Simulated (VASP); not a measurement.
# MgO (P1) in VASP: further runs

MgO is run at these levels: LDA; tasks: single point.

Program: VASP 6.6.1. These are calculated values, not measurements. Logs are shortened: lines on timing, memory, paths and dates and some standing lists are left out, and cuts for length are marked.

**1. The cell of the first run**

The typed cell holds 12 atoms: a = 2.942 Å, b = 2.942 Å, c = 14.434 Å, α = 87.08°, β = 88.54°, γ = 60.00°.

**2. Single point, LDA**

Input file INCAR:

```
SYSTEM = MgO
PREC     = Accurate       ! precision mode
ENCUT    = 600            ! plane-wave cutoff, eV
EDIFF    = 1E-6           ! SCF threshold, eV
ISMEAR   = 0              ! smearing method
SIGMA    = 0.05           ! smearing width, eV
LREAL    = .FALSE.        ! projectors in reciprocal space
LASPH    = .TRUE.         ! aspherical terms in the spheres
NELM     = 120            ! most SCF steps
ALGO     = Normal         ! electronic algorithm
ISIF     = 2              ! what is computed and relaxed
LWAVE    = .FALSE.        ! write WAVECAR
LCHARG   = .FALSE.        ! write CHGCAR
NBANDS   = 60             ! bands
GGA_COMPAT= .FALSE.
```

Input file KPOINTS:

```
regular mesh
0
G
  9 9 2
  0 0 0
```

Input file POSCAR:

```
MgO
1.0
    2.0806186598     -2.0806186598      0.0000000000
    2.0806186598      0.0000000000     -2.0806186598
    8.8426293040      8.3224746391      7.8023199742
Mg O
6 6
Direct
    1.0000000000     -0.0937500000      0.3750000000
    0.3333333333      0.2812500000      0.2083333333
    0.6666666667      0.5312500000      0.5416666667
    1.0000000000      0.7812500000      0.8750000000
    0.3333333333      0.1562500000      0.7083333333
    0.6666666667      0.6562500000      0.0416666667
    0.6666666667      0.5937500000      0.2916666667
    0.0000000000     -0.0312500000      0.1250000000
    0.3333333333      0.2187500000      0.4583333333
    0.6666666667      0.4687500000      0.7916666667
    1.0000000000      0.8437500000      0.6250000000
    0.3333333333      0.0937500000      0.9583333333
```

Potentials or basis: VASP PAW LDA potentials, release 64 (Mg_sv, O).

Command:

```console
> cat potpaw_LDA.64/Mg_sv/POTCAR potpaw_LDA.64/O/POTCAR > POTCAR
> mpirun -np 1 vasp_std > vasp.out
```

OUTCAR:

```text
SYSTEM = MgO
   PREC = Accurate
   ENCUT = 600
   EDIFF = 1E-6
   ISMEAR = 0
   LREAL = .FALSE.
   LASPH = .TRUE.
   NELM = 120
   ISIF = 2

 ion  position               nearest neighbor table
   1  0.000  0.906  0.375-   7 2.08   9 2.08   7 2.08   9 2.08   7 2.08   9 2.08
   2  0.333  0.281  0.208-   8 2.08   8 2.08   8 2.08   7 2.08   7 2.08   7 2.08
   3  0.667  0.531  0.542-  11 2.08  11 2.08  11 2.08   9 2.08   9 2.08   9 2.08
   4  0.000  0.781  0.875-  10 2.08  12 2.08  10 2.08  12 2.08  10 2.08  12 2.08
   5  0.333  0.156  0.708-  11 2.08  11 2.08  11 2.08  10 2.08  10 2.08  10 2.08
   6  0.667  0.656  0.042-  12 1.64   8 2.08   8 2.08   8 2.08
   7  0.667  0.594  0.292-   1 2.08   1 2.08   1 2.08   2 2.08   2 2.08   2 2.08
   8  0.000  0.969  0.125-   2 2.08   6 2.08   6 2.08   2 2.08   6 2.08   2 2.08
   9  0.333  0.219  0.458-   1 2.08   1 2.08   1 2.08   3 2.08   3 2.08   3 2.08
  10  0.667  0.469  0.792-   4 2.08   4 2.08   4 2.08   5 2.08   5 2.08   5 2.08
  11  0.000  0.844  0.625-   3 2.08   5 2.08   3 2.08   5 2.08   3 2.08   5 2.08
  12  0.333  0.094  0.958-   6 1.64   4 2.08   4 2.08   4 2.08

  LATTYP: Found a base centered monoclinic cell.
 ALAT       =     2.9424391268
 B/A-ratio  =     1.7320508076
 C/A-ratio  =     4.9053542175
 COS(beta)  =    -0.0509647191

  Lattice vectors:

 A1 = (  -2.0806186598,   2.0806186598,  -0.0000000000)
 A2 = (   0.0000000000,  -2.0806186598,   2.0806186598)
 A3 = (   8.8426293040,   8.3224746391,   7.8023199742)

Analysis of symmetry for initial positions (statically):
=====================================================================
 Subroutine PRICEL returns:
 Original cell was already a primitive cell.

 Routine SETGRP: Setting up the symmetry group for a
 base centered monoclinic supercell.

 Subroutine GETGRP returns: Found  1 space group operations
 (whereof  1 operations were pure point group operations)
 out of a pool of  4 trial point group operations.

The static configuration has the point symmetry C_1 .

Analysis of symmetry for dynamics (positions and initial velocities):
=====================================================================
 Subroutine PRICEL returns:
 Original cell was already a primitive cell.

 Routine SETGRP: Setting up the symmetry group for a
 base centered monoclinic supercell.

 Subroutine GETGRP returns: Found  1 space group operations
 (whereof  1 operations were pure point group operations)
 out of a pool of  4 trial point group operations.

The dynamic configuration has the point symmetry C_1 .

 Subroutine INISYM returns: Found  1 space group operations
 (whereof  1 operations are pure point group operations),
 and found     1 'primitive' translations

----------------------------------------------------------------------------------------

                                     Primitive cell

  volume of cell :     108.0833

  direct lattice vectors                    reciprocal lattice vectors
     2.080618660 -2.080618660  0.000000000     0.160208759 -0.320417518  0.160208759
     2.080618660  0.000000000 -2.080618660     0.150195712  0.150195712 -0.330430565
     8.842629304  8.322474639  7.802319974     0.040052190  0.040052190  0.040052190

  length of vectors
     2.942439127  2.942439127 14.433706181     0.392429712  0.392812757  0.069372428

  position of ions in fractional coordinates (direct lattice)
     1.000000000  0.906250000  0.375000000
     0.333333333  0.281250000  0.208333333
     0.666666667  0.531250000  0.541666667
     1.000000000  0.781250000  0.875000000
     0.333333333  0.156250000  0.708333333
     0.666666667  0.656250000  0.041666667
     0.666666667  0.593750000  0.291666667
     1.000000000  0.968750000  0.125000000
     0.333333333  0.218750000  0.458333333
     0.666666667  0.468750000  0.791666667
     1.000000000  0.843750000  0.625000000
     0.333333333  0.093750000  0.958333333

  ion indices of the primitive-cell ions
   primitive index   ion index
                 1           1
                 2           2
                 3           3
                 4           4
                 5           5
                 6           6
                 7           7
                 8           8
                 9           9
                10          10
                11          11
                12          12

----------------------------------------------------------------------------------------

 KPOINTS: regular mesh

Automatic generation of k-mesh.
 Grid dimensions read from file:
 generate k-points for:    9    9    2

 Generating k-lattice:

  Cartesian coordinates                     Fractional coordinates (reciprocal lattice)
     0.017800973 -0.035601946  0.017800973     0.111111111  0.000000000 -0.000000000
     0.016688412  0.016688412 -0.036714507     0.000000000  0.111111111 -0.000000000
     0.020026095  0.020026095  0.020026095     0.000000000  0.000000000  0.500000000

  Length of vectors
     0.043603301  0.043645862  0.034686214

  Shift w.r.t. Gamma in fractional coordinates (k-lattice)
     0.000000000  0.000000000  0.000000000

 Subroutine IBZKPT returns following result:
 ===========================================

 Found     82 irreducible k-points:

 Following reciprocal coordinates:
            Coordinates               Weight
  0.000000  0.000000  0.000000      1.000000
  0.111111  0.000000  0.000000      2.000000
  0.222222  0.000000  0.000000      2.000000
  0.333333  0.000000  0.000000      2.000000
  0.444444  0.000000  0.000000      2.000000
  0.000000  0.111111 -0.000000      2.000000
[... 16 lines left out ...]
  0.333333 -0.222222  0.000000      2.000000
  0.000000  0.333333  0.000000      2.000000
 [... further k-points ...]
   k-points           NKPTS =     82   k-points in BZ     NKDIM =     82   number of bands    NBANDS=     60
   number of dos      NEDOS =    301   number of ions     NIONS =     12
   total plane-waves  NPLWV =  69120
   dimension x,y,z NGX =    24 NGY =   24 NGZ =  120
   dimension x,y,z NGXF=    48 NGYF=   48 NGZF=  240
   ions per type =               6   6
   NGX,Y,Z   is equivalent  to a cutoff of  13.56, 13.56, 13.82 a.u.
   NGXF,Y,Z  is equivalent  to a cutoff of  27.12, 27.12, 27.64 a.u.
 SYSTEM =  MgO
   PREC   = accura    normal or accurate (medium, high low for compatibility)
   ISTART =      0    job   : 0-new  1-cont  2-samecut
   ICHARG =      2    charge: 1-file 2-atom 10-const
   ISPIN  =      1    spin polarized calculation?
   LNONCOLLINEAR =      F non collinear calculations
   LSORBIT =      F    spin-orbit coupling
   LASPH  =      T    aspherical Exc in radial PAW
   ENCUT  =  600.0 eV  44.10 Ry    6.64 a.u.   5.88  5.88 28.83*2*pi/ulx,y,z
   NELM   =    120;   NELMIN=  2; NELMDL= -5     # of ELM steps
   EDIFF  = 0.1E-05   stopping-criterion for ELM
   LREAL  =      F    real-space projection
   EDIFFG = 0.1E-04   stopping-criterion for IOM
   NSW    =      0    number of steps for IOM
   IBRION =     -1    ionic relax: 0-MD 1-quasi-New 2-CG
   NFREE  =      0    steps in history (QN), initial steepest desc. (CG)
   ISIF   =      2    stress and relaxation
   ISYM   =      2    0-nonsym 1-usesym 2-fastsym
   POTIM  = 0.5000    time-step for ionic-motion
   TEBEG  =    0.0;   TEEND  =   0.0 temperature during run
   PSTRESS=    0.0 pullay stress
   NELECT =      96.0000    total number of electrons
   NUPDOWN=      -1.0000    fix difference up-down
   EMIN   =  10.00;   EMAX   =-10.00  energy-range for DOS
   EFERMI =   0.00;   METHOD = LEGACY
   ISMEAR =     0;   SIGMA  =   0.05  broadening in eV -4-tet -1-fermi 0-gaus
   EFERMI_NEDOS =   21; number of points for ismear=-14 and -15
   IALGO  =     38    algorithm
   IMIX   =      4    mixing-type and parameters
     AMIX     =   0.40;   BMIX     =  1.00
     AMIX_MAG =   1.60;   BMIX_MAG =  1.00
  volume/ion in A,a.u.               =       9.01        60.78
  Fermi-wavevector in a.u.,A,eV,Ry     =   1.573665  2.973796 33.693769  2.476422
  Thomas-Fermi vector in A             =   2.674915
   LORBIT       =      0    0 simple, 1 ext, 2 COOP (PROOUT), +10 PAW based schemes
   GGA     = CA    functional components
   LHFCALC =     F    Hartree Fock is set to
   AEXX    =    0.0000 exact exchange contribution
   IVDW    =     0    specifies the selected vdW correction
   LEPSILON=     F    determine dielectric tensor
   LRPA    =     F    only Hartree local field effects (RPA)
 non-spin polarized calculation
 Gauss-broadening in eV      SIGMA  =   0.05
  energy-cutoff  :      600.00
  volume of cell :      108.08
 maximum number of plane-waves:      3634
   NGX = 11   NGY = 11   NGZ = 57

 number of electron      96.0000138 magnetization

 Free energy of the ion-electron system (eV)
  ---------------------------------------------------
  ext. energy  EPLUGINS =         0.00000000
  ---------------------------------------------------
  free energy    TOTEN  =       -78.22613543 eV

  energy without entropy =      -78.22613543  energy(sigma->0) =      -78.22613543

 E-fermi :   3.2380     XC(G=0): -12.1074

 val. band max:        2.9849034339   @ k =   0.0000   0.0000   0.0000
 cond. band min:       7.7346346116   @ k =   0.0000   0.0000   0.0000
 fundamental gap:      4.7497311777
 Fermi energy:         3.2380308877

 k-point     1 :       0.0000    0.0000    0.0000
  band No.  band energies     occupation
      1     -68.4591      2.00000
      2     -68.3967      2.00000
      3     -68.3431      2.00000
      4     -68.2896      2.00000
      5     -68.2727      2.00000
      6     -68.2433      2.00000
[... 52 lines left out ...]
     59      16.3157      0.00000
     60      18.2101      0.00000

 k-point     2 :       0.1111    0.0000    0.0000
  band No.  band energies     occupation
      1     -68.4581      2.00000
      2     -68.3957      2.00000
      3     -68.3421      2.00000
      4     -68.2886      2.00000
      5     -68.2718      2.00000
      6     -68.2424      2.00000
[... 1375 lines left out ...]
     59      15.0109      0.00000
     60      15.1552      0.00000

 k-point    24 :       0.0000    0.3333    0.0000
  band No.  band energies     occupation
      1     -68.4532      2.00000
      2     -68.3908      2.00000
      3     -68.3373      2.00000
      4     -68.2835      2.00000
      5     -68.2672      2.00000
      6     -68.2374      2.00000
[... 52 lines left out ...]
     59      15.1121      0.00000
     60      15.3168      0.00000

 [... further k-points ...]
[... 5 lines left out ...]
  --------------------------------------------------------------------------------------
  -------------------------------------------------------------------------------------
  Total        0.4749319      0.7268179      9.6720740     -0.8506217      2.1919760      3.2596498
  in kB        7.0401715     10.7740130    143.3743562    -12.6092233     32.4928387     48.3195424
  external PRESSURE =      53.7295136 kB  Pullay stress =       0.0000000 kB

 VOLUME and BASIS-vectors are now :
 -----------------------------------------------------------------------------
  energy-cutoff  :      600.00
  volume of cell :      108.08
      direct lattice vectors                 reciprocal lattice vectors
     2.080618660 -2.080618660  0.000000000     0.160208759 -0.320417518  0.160208759
     2.080618660  0.000000000 -2.080618660     0.150195712  0.150195712 -0.330430565
     8.842629304  8.322474639  7.802319974     0.040052190  0.040052190  0.040052190

 POSITION                                       TOTAL-FORCE (eV/Angst)
 -----------------------------------------------------------------------------------
      5.20155      3.12093      1.04031         0.024800      0.025143      0.025248
      3.12093      1.04031      1.04031         0.041043      0.047619      0.052243
      7.28217      3.12093      3.12093         0.025776      0.025733      0.025823
      9.36278      7.28217      5.20155         0.045182     -0.263028     -0.203699
      7.28217      5.20155      5.20155         0.025576      0.025293      0.024752
      3.12093     -1.04031     -1.04031         1.755735      0.099509      6.383548
      5.20155      1.04031      1.04031        -0.033351     -0.021751     -0.019498
      3.12093      1.04031     -1.04031        -0.197350      0.234745      0.230868
      5.20155      3.12093      3.12093        -0.025818     -0.025423     -0.025267
      9.36278      5.20155      5.20155        -0.011566     -0.020046     -0.037109
      7.28217      5.20155      3.12093        -0.025160     -0.025459     -0.025995
      9.36278      7.28217      7.28217        -1.624866     -0.102337     -6.430914
 -----------------------------------------------------------------------------------
    total drift:                                0.000074      0.000431     -0.000841

  FREE ENERGIE OF THE ION-ELECTRON SYSTEM (eV)
  ---------------------------------------------------
  free  energy   TOTEN  =       -78.2261354339 eV

  energy  without entropy=      -78.2261354339  energy(sigma->0) =      -78.22613543
```

Run time: 8.1 min. Hardware: 1 thread of Intel Xeon Platinum 8259CL at 2.50GHz (Skylake/Cascade Lake), shared host; peak memory 0.51 GiB.

Results:

```yaml
Free_energy: -78.2261 eV
Pressure: 5.4 GPa
Largest_force: 6.634 eV/Å
Band_gap_on_the_k_mesh: 4.75 eV
```

Forces on the atoms (eV/Å):
```
Mg   0.025  0.025  0.025
Mg   0.041  0.048  0.052
Mg   0.026  0.026  0.026
Mg   0.045 -0.263 -0.204
Mg   0.026  0.025  0.025
Mg   1.756  0.100  6.384
O   -0.033 -0.022 -0.019
O   -0.197  0.235  0.231
O   -0.026 -0.025 -0.025
O   -0.012 -0.020 -0.037
O   -0.025 -0.025 -0.026
O   -1.625 -0.102 -6.431
```

Caveat: the cutoff is under 1.25 times the usual one of these potentials, so pressure, stress and relaxed cells hold a basis-set (Pulay) error; the stress differs along the axes, from 1 to 14 GPa; forces of over 1 eV/Å act on the atoms, so gaps and moduli don't describe the material at rest. A k mesh can miss the band edges.

**3. Single point, LDA**

Input file INCAR:

```
SYSTEM = MgO
  ALGO = Normal
  EDIFF = 1E-6
  ENCUT = 750
  GGA = CA
  GGA_COMPAT = .False.
  ISIF = 2
  ISMEAR = 0
  LASPH = .True.
  LCHARG = .True.
  LELF = .True.
  LREAL = .False.
  LVHAR = .True.
  LWAVE = .False.
  NBANDS = 60
  NELM = 120
  PREC = Accurate
  SIGMA = 0.05
```

Input file KPOINTS:

```
k-points
0
Gamma
  9 9 2
  0 0 0
```

Input file POSCAR:

```
MgO
1.0
    2.0806186598     -2.0806186598      0.0000000000
    2.0806186598      0.0000000000     -2.0806186598
    8.5825519716      8.3224746391      8.0623973066
Mg O
6 6
Direct
    1.0000000000     -0.0468750000      0.3750000000
    0.3333333333      0.3072916667      0.2083333333
    0.6666666667      0.5989583333      0.5416666667
    1.0000000000      0.8906250000      0.8750000000
    0.3333333333      0.2447916667      0.7083333333
    0.6666666667      0.6614583333      0.0416666667
    0.6666666667      0.6302083333      0.2916666667
    0.0000000000     -0.0156250000      0.1250000000
    0.3333333333      0.2760416667      0.4583333333
    0.6666666667      0.5677083333      0.7916666667
    1.0000000000      0.9218750000      0.6250000000
    0.3333333333      0.2135416667      0.9583333333
```

Potentials or basis: VASP PAW LDA potentials, release 64 (Mg_sv, O).

Command:

```console
> cat potpaw_LDA.64/Mg_sv/POTCAR potpaw_LDA.64/O/POTCAR > POTCAR
> mpirun -np 1 vasp_std > vasp.out
```

OUTCAR:

```text
SYSTEM = MgO
   EDIFF = 1E-6
   ENCUT = 750
   GGA = CA
   ISIF = 2
   ISMEAR = 0
   LASPH = .True.
   LREAL = .False.
   NELM = 120
   PREC = Accurate

 ion  position               nearest neighbor table
   1  0.000  0.953  0.375-   7 2.08   9 2.08   9 2.08   7 2.08   7 2.08   9 2.08
   2  0.333  0.307  0.208-   8 2.08   8 2.08   8 2.08   7 2.08   7 2.08   7 2.08
   3  0.667  0.599  0.542-  11 2.08  11 2.08  11 2.08   9 2.08   9 2.08   9 2.08
   4  0.000  0.891  0.875-  10 2.08  12 2.08  12 2.08  10 2.08  10 2.08  12 2.08
   5  0.333  0.245  0.708-  11 2.08  11 2.08  11 2.08  10 2.08  10 2.08  10 2.08
[... 1747 lines left out ...]
  energy-cutoff  :      750.00
  volume of cell :      108.08
      direct lattice vectors                 reciprocal lattice vectors
     2.080618660 -2.080618660  0.000000000     0.160208759 -0.320417518  0.160208759
     2.080618660  0.000000000 -2.080618660     0.155202235  0.155202235 -0.325424042
     8.582551972  8.322474639  8.062397307     0.040052190  0.040052190  0.040052190

 POSITION                                       TOTAL-FORCE (eV/Angst)
 -----------------------------------------------------------------------------------
      5.20155      3.12093      1.04031         0.005728      0.006169      0.006575
      3.12093      1.04031      1.04031         0.007963      0.012264      0.016354
      7.28217      3.12093      3.12093         0.007208      0.006803      0.007027
      9.36278      7.28217      5.20155         0.062394     -0.074905     -0.101979
      7.28217      5.20155      5.20155         0.006356      0.005979      0.005527
      3.12093     -1.04031     -1.04031        -0.108195      0.016519      1.893272
      5.20155      1.04031      1.04031        -0.011503     -0.005593     -0.002135
      3.12093      1.04031     -1.04031        -0.134077      0.066040      0.142908
      5.20155      3.12093      3.12093        -0.006760     -0.006479     -0.006372
      9.36278      5.20155      5.20155         0.002667     -0.006327     -0.013892
      7.28217      5.20155      3.12093        -0.006471     -0.006633     -0.006767
      9.36278      7.28217      7.28217         0.174689     -0.013836     -1.940519
 -----------------------------------------------------------------------------------
    total drift:                                0.000457     -0.000295     -0.001400

  FREE ENERGIE OF THE ION-ELECTRON SYSTEM (eV)
  ---------------------------------------------------
  free  energy   TOTEN  =       -79.1291227703 eV

  energy  without entropy=      -79.1291227703  energy(sigma->0) =      -79.12912277
```

stdout:

```text
POSCAR found type information on POSCAR MgO
 POSCAR found :  2 types and      12 ions
 scaLAPACK will be used
 LDA part: xc-table for (Slater(with rela. corr.)+CA(PZ))
 , standard interpolation
 POSCAR, INCAR and KPOINTS ok, starting setup
 FFT: planning ... GRIDC
 FFT: planning ... GRID_SOFT
 FFT: planning ... GRID
 WAVECAR not read
 entering main loop
```

Wall time 23 min (1 thread of Intel Xeon Platinum 8259CL at 2.50GHz (Skylake/Cascade Lake), shared host); peak memory 0.68 GiB.

Results:

* Free energy: -79.1291 eV
* Pressure: 1.1 GPa
* Largest force: 1.948 eV/Å
* Band gap on the k mesh: 4.92 eV

Forces on the atoms (eV/Å):
```
Mg   0.006  0.006  0.007
Mg   0.008  0.012  0.016
Mg   0.007  0.007  0.007
Mg   0.062 -0.075 -0.102
Mg   0.006  0.006  0.006
Mg  -0.108  0.017  1.893
O   -0.012 -0.006 -0.002
O   -0.134  0.066  0.143
O   -0.007 -0.006 -0.006
O    0.003 -0.006 -0.014
O   -0.006 -0.007 -0.007
O    0.175 -0.014 -1.941
```

Caveat: the stress differs along the axes, from -1 to 5 GPa; forces of over 1 eV/Å act on the atoms, so gaps and moduli don't describe the material at rest. A k mesh can miss the band edges.

Checking the settings:

A setting needs another look in one of the VASP runs behind these results (MgO, LDA, 9×9×2 mesh, Mg_sv). ENCUT = 600 eV leaves little margin over the default cutoff (ENMAX) of the Mg_sv potential. An incomplete basis shows most in the stress, where it acts as a false pressure (Pulay stress), and so also in a relaxed cell. The usual choice for stresses is about 1.3 times the largest ENMAX.

The run was repeated with this line in the INCAR, and nothing else changed:

```
ENCUT = 650
```

|  | first run | second run |
| --- | --- | --- |
| pressure (GPa) | 5.37 | 4.98 |
| gap on the k mesh (eV) | 4.75 | 4.75 |
| largest force on an atom (eV/Å) | 6.634 | 6.629 |

With the change the pressure falls by 0.39 GPa. As far as this setting goes, the second run's values are the better ones. The other settings and the input cell are as before, and weren't tested.

Both runs used VASP 6.6.1, the later one in a build with local bug fixes that don't change this comparison. The second took 6.5 min on one core of an Intel Xeon 6975P-C, on a shared host.
